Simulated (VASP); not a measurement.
# PdRu2W: a set of VASP runs, part 5 of 5

Several runs on PdRu2W, each with its own level, job or cell. The cell is invented: it takes the structure of a Materials Project entry for MoPdRu2 (space group 187 there), with some of its atoms replaced by other elements, volume scaled by an estimate. It may not be a known or stable phase.

VASP 6.6.1, plane waves and PAW; the level of theory is named at each step.

Still holding for the runs below: The k-mesh is coarse for a metal.

So far, pressure (GPa): step 2 (relaxation of the start cell, PBE) 0.00937; step 3 (reference run, PBE) -0.0547; step 6 (total energy, forces and stress (r2SCAN, through ASE)) -4.92; step 7 (total energy, forces and stress (r2SCAN + D4, through ASE), r2SCAN with D4) -6.55.

The structure was built from a prototype and need not be the compound's stable phase.

## 8. Total energy, forces and stress (vdW-DF, cell expanded, through ASE) with a changed input

This step: vdW-DF, spin-polarised from a ferrimagnetic start; plane waves and PAW (W, Pd, Ru); invented cell (VASP 6.6.1).

A single point gives energy, forces and stress at these settings. The first vdW-DF uses revPBE exchange and tends to overestimate distances. Some settings are moved from the usual, to see what they do.

Contents of run.py:

```python
import numpy as np
from ase.calculators.vasp import Vasp
from ase.io import read
from ase.dft.bandgap import bandgap

atoms = read('PdRu2W.xyz')

calc = Vasp(
    pp='PBE',
    prec='Accurate',
    encut=400,
    ediff=1e-06,
    nelm=100,
    ismear=-1,
    sigma=0.02,
    lreal=False,
    algo='Normal',
    gga='RE',
    aggac=0.0,
    luse_vdw=True,
    lasph=True,
    nbands=24,
    ispin=2,
    lmaxmix=4,
    lorbit=11,
    lwave=False,
    lcharg=False,
    kpar=2,
    isif=2,
    addgrid=True,
    isym=1,
    pp_version='64',
    setups={'W': '', 'Pd': '', 'Ru': ''},
    kpts=(9, 9, 3),
    gamma=True,
    txt='vasp.out',
    magmom=[0.0, 0.0, -0.69, 1.15],
)
atoms.calc = calc

print("energy (eV):", round(atoms.get_potential_energy(), 6))
print("Fermi level (eV):", round(calc.get_fermi_level(), 4))
print("forces (eV/A):")
print(np.round(atoms.get_forces(), 4))
print("stress (GPa, Voigt, tension positive):", np.round(atoms.get_stress() * 160.21766, 3))
print("magnetic moment (muB):", round(atoms.get_magnetic_moment(), 3))
gap, p1, p2 = bandgap(calc, direct=False)
print("gap on the mesh (eV):", round(gap, 4))
```

Contents of PdRu2W.xyz:

```xyz
4
Lattice="2.8990405381 0.0000000000 0.0000000000 -1.4495202690 2.5106431009 0.0000000000 0.0000000000 0.0000000000 9.3261505014" Properties=species:S:1:pos:R:3 pbc="T T T"
W      0.0000000000      0.0000000000      0.0000000000
Pd     0.0000000000      0.0000000000      4.6630752507
Ru     1.4495202836      0.8368810253      2.2625261447
Ru     1.4495202836      0.8368810253      7.0636243567
```

Potentials, in the order of the species: W, Pd and Ru (PBE family, release 64).

Command:

```
$ export ASE_VASP_COMMAND="mpirun -np 2 vasp_std"
$ python run.py
```

The log of the run:

```text
energy (eV): -21.488176
Fermi level (eV): 8.0382
forces (eV/A):
[[ 0.000e+00 -0.000e+00 -1.000e-04]
 [-0.000e+00  0.000e+00 -0.000e+00]
 [ 0.000e+00 -0.000e+00 -7.516e-01]
 [-0.000e+00  0.000e+00  7.517e-01]]
stress (GPa, Voigt, tension positive): [19.126 19.126 19.937 -0.     0.     0.   ]
magnetic moment (muB): 0.008
gap on the mesh (eV): 0.0
```

It took 44 s on 2 MPI ranks of AMD EPYC 9R45, shared host; peak memory 0.8 GiB.

ASE turned this into the INCAR:

```
AGGAC = 0.000000
ENCUT = 400.000000
SIGMA = 0.020000
EDIFF = 1.00e-06
ALGO = Normal
GGA = RE
PREC = Accurate
ISIF = 2
ISMEAR = -1
ISPIN = 2
ISYM = 1
KPAR = 2
LMAXMIX = 4
LORBIT = 11
NBANDS = 24
NELM = 100
MAGMOM = 2*0.0000 1*-0.6900 1*1.1500
ADDGRID = .TRUE.
LASPH = .TRUE.
LCHARG = .FALSE.
LUSE_VDW = .TRUE.
LWAVE = .FALSE.
LREAL = .FALSE.
```

ASE turned this into the KPOINTS:

```
KPOINTS created by Atomic Simulation Environment
0
Gamma
9 9 3
0 0 0
```

VASP's own log, vasp.out:

```text
[banner, memory and clock lines left out]
running    2 mpi-ranks, on    1 nodes
 distrk:  each k-point on    1 cores,    2 groups
 distr:  one band on    1 cores,    1 groups

 POSCAR found type information on POSCAR W PdRu
 POSCAR found :  3 types and       4 ions
 [... a notice as in an earlier step ...]

 [... a notice as in an earlier step ...]

 LDA part: xc-table for (Slater+PW92), standard interpolation
 POSCAR, INCAR and KPOINTS ok, starting setup
 FFT: planning ... GRIDC
 FFT: planning ... GRID_SOFT
 FFT: planning ... GRID
 WAVECAR not read
 entering main loop
       N       E                     dE             d eps       ncg     rms          rms(c)
DAV:   1     0.148204349788E+03    0.14820E+03   -0.12433E+04  3008   0.981E+02
DAV:   2    -0.180705780243E+02   -0.16627E+03   -0.15224E+03  3496   0.245E+02
DAV:   3    -0.230579461403E+02   -0.49874E+01   -0.48280E+01  3544   0.449E+01
DAV:   4    -0.231305159555E+02   -0.72570E-01   -0.72449E-01  3200   0.565E+00
DAV:   5    -0.231318283209E+02   -0.13124E-02   -0.13123E-02  3512   0.749E-01    0.198E+01
DAV:   6    -0.220991253532E+02    0.10327E+01   -0.56954E+00  3344   0.161E+01    0.101E+01
DAV:   7    -0.236207563357E+02   -0.15216E+01   -0.14578E+01  3760   0.222E+01    0.951E+00
DAV:   8    -0.216636622028E+02    0.19571E+01   -0.63756E+00  3544   0.191E+01    0.393E+00
DAV:   9    -0.215005852274E+02    0.16308E+00   -0.93980E-01  3200   0.705E+00    0.170E+00
DAV:  10    -0.215122155508E+02   -0.11630E-01   -0.38874E-01  3224   0.424E+00    0.153E+00
DAV:  11    -0.214877922706E+02    0.24423E-01   -0.13058E-01  3200   0.269E+00    0.434E-01
DAV:  12    -0.214900208287E+02   -0.22286E-02   -0.63237E-03  3336   0.496E-01    0.301E-01
DAV:  13    -0.214908443795E+02   -0.82355E-03   -0.10076E-03  3504   0.198E-01    0.173E-01
DAV:  14    -0.214914442479E+02   -0.59987E-03   -0.14378E-03  3304   0.226E-01    0.484E-02
DAV:  15    -0.214914748947E+02   -0.30647E-04   -0.13587E-04  3456   0.788E-02    0.242E-02
DAV:  16    -0.214914799164E+02   -0.50217E-05   -0.22264E-05  3392   0.274E-02    0.163E-02
DAV:  17    -0.214914818624E+02   -0.19460E-05   -0.13280E-05  3280   0.181E-02    0.715E-03
DAV:  18    -0.214914823065E+02   -0.44411E-06   -0.17681E-06  1768   0.797E-03
   1 F= -.21491482E+02 E0= -.21488176E+02  d E =-.661354E-02  mag=     0.0050
```

OUTCAR, selected parts (step 8):

```text
   k-points           NKPTS =     31   k-points in BZ     NKDIM =     31   number of bands    NBANDS=     24

   ENCUT  =  400.0 eV  29.40 Ry    5.42 a.u.   4.73  4.73 15.21*2*pi/ulx,y,z

   NELECT =      32.0000    total number of electrons

 E-fermi :   8.0382

 spin component 1
 k-point     1 :       0.0000    0.0000    0.0000
  band No.  band energies     occupation
    ...
     13       6.9120      1.00000
     14       6.9120      1.00000
     15       7.1962      1.00000
     16       7.3317      1.00000
     17       7.3317      1.00000
     18       8.2035      0.00026
     19       8.2035      0.00026
     20       9.1013      0.00000
     21       9.1013      0.00000
     22       9.3709      0.00000
    ...

 k-point     2 :       0.1111   -0.0000    0.0000
  band No.  band energies     occupation
    ...
     14       6.9179      1.00000
     15       7.1038      1.00000
     16       7.4158      1.00000
     17       7.5197      1.00000
     18       7.5240      1.00000
     19       8.1606      0.00219
     20       9.2210      0.00000
     21       9.2324      0.00000
     22       9.5168      0.00000
     23      11.1551      0.00000
    ...

Total vdW correction in eV:      5.8134876

  Total       -8.1030816     -8.1030839     -8.4467501     -0.0000000      0.0000000     -0.0000000
  in kB     -191.2577787   -191.2578318   -199.3694186     -0.0000000      0.0000000     -0.0000000
  external PRESSURE =    -193.9616763 kB  Pullay stress =       0.0000000 kB

 POSITION                                       TOTAL-FORCE (eV/Angst)
 -----------------------------------------------------------------------------------
      0.00000      0.00000      0.00000         0.000000     -0.000000     -0.000050
      0.00000      0.00000      4.66308        -0.000000      0.000000     -0.000019
      1.44952      0.83688      2.26253         0.000000     -0.000000     -0.751613
      1.44952      0.83688      7.06362        -0.000000      0.000000      0.751683
 -----------------------------------------------------------------------------------
    total drift:                               -0.000018      0.000010     -0.000017

  FREE ENERGIE OF THE ION-ELECTRON SYSTEM (eV)
  ---------------------------------------------------
  free  energy   TOTEN  =       -21.4914823065 eV

  energy  without entropy=      -21.4848687661  energy(sigma->0) =      -21.48817554

Total vdW correction in eV:      5.8135109

 magnetization (x)
# of ion       s       p       d       tot
------------------------------------------
    1       -0.000  -0.000  -0.001  -0.001
    2       -0.000  -0.000   0.001   0.001
    3        0.000   0.000   0.003   0.003
    4        0.000   0.000   0.003   0.003
--------------------------------------------------
tot         -0.000  -0.000   0.005   0.005

[... 1 part as in an earlier step ...]

[... 19 further parts left out ...]
```

Numbers from this step:

```
SCF cycles                                        : 18
electrons                                         : 32
bands                                             : 24
irreducible k-points                              : 31
symmetry operations                               : 6
free energy (TOTEN)                               : -21.49 eV
energy at zero smearing                           : -21.49 eV
Fermi energy                                      : 8.038 eV
pressure                                          : -19.40 GPa
moment of the cell, from the last line of the log : 0.005 μB
```

Spin moment in the PAW sphere by atom:

| atom | spin moment in the PAW sphere (μB) |
| --- | --- |
| W1 | -0.0010 |
| Pd2 | 0.0010 |
| Ru3 | 0.0030 |
| Ru4 | 0.0030 |

Force by atom:

| atom | x (eV/Å) | y (eV/Å) | z (eV/Å) | size |
| --- | --- | --- | --- | --- |
| W1 | 0.000 | 0.000 | 0.000 | 0.000 |
| Pd2 | 0.000 | 0.000 | 0.000 | 0.000 |
| Ru3 | 0.000 | 0.000 | -0.752 | 0.752 |
| Ru4 | 0.000 | 0.000 | 0.752 | 0.752 |

The pressure is -19.40 GPa and the largest force 0.752 eV/Å, so the cell is not at a minimum at these settings.

## 9. What came out

| Quantity | Value |
| --- | --- |
| relaxed volume (PBE, 9×9×3 mesh) | 14.76 Å³/atom |
| relaxed conventional cell a, b, c (PBE, 9×9×3 mesh) | 2.767, 2.767, 8.902 Å; angles 90.0, 90.0, 120.0° |
| space group after relaxing, within 0.02 Å (held by the run) (PBE, 9×9×3 mesh) | P-6m2 (No. 187) |
| pressure (PBE, 9×9×3 mesh) | -0.0547 GPa |
| pressure (r2SCAN, 9×9×3 mesh) | -4.92 GPa |
| pressure (r2SCAN + D4, 9×9×3 mesh, ferromagnetic start) | -6.55 GPa |
| moment of the cell (r2SCAN + D4, 9×9×3 mesh, ferromagnetic start) | 0.137 μB |

In words: Total energies from different functionals or data sets have different zeros and can't be compared. Not obtained: the relaxation with SCAN + D4 + U + SOC, because the run hit its time limit. Relaxation of the start cell: The cell shrank by 1.5 % in volume. Total energy, forces and stress (r2SCAN + D4, through ASE): Of the spin moment in the PAW sphere by atom, the largest in size is 0.0670 μB, on Ru3. Total energy, forces and stress (vdW-DF, cell expanded, through ASE) with a changed input: Of the spin moment in the PAW sphere by atom, the largest in size is 0.0030 μB, on Ru3. Spin-orbit coupling is left out of the runs that finished, and with elements this heavy it would split and shift bands near the Fermi level. The k-sampling is coarse for a metal, so the Fermi level, moments, pressures and the shape of the cell carry errors. No search among competing phases was made. All values are for a static lattice at zero temperature.

[Lines on the potential files, build, host, timing and source positions are cut from VASP's logs without a mark.]

[Logs are printed without paths, hosts, clocks, repeated set-up lines and the standing remarks that a program may print on its own settings, such as how far it seeks lower states.]

[Hosts, paths, dates, database ids (printed as entryN), source tags and the programs' standing remarks are cut or masked in the printed files.]

[In band tables of VASP the shares of atoms and orbitals are scaled to a sum of 1 inside the atoms' spheres.]
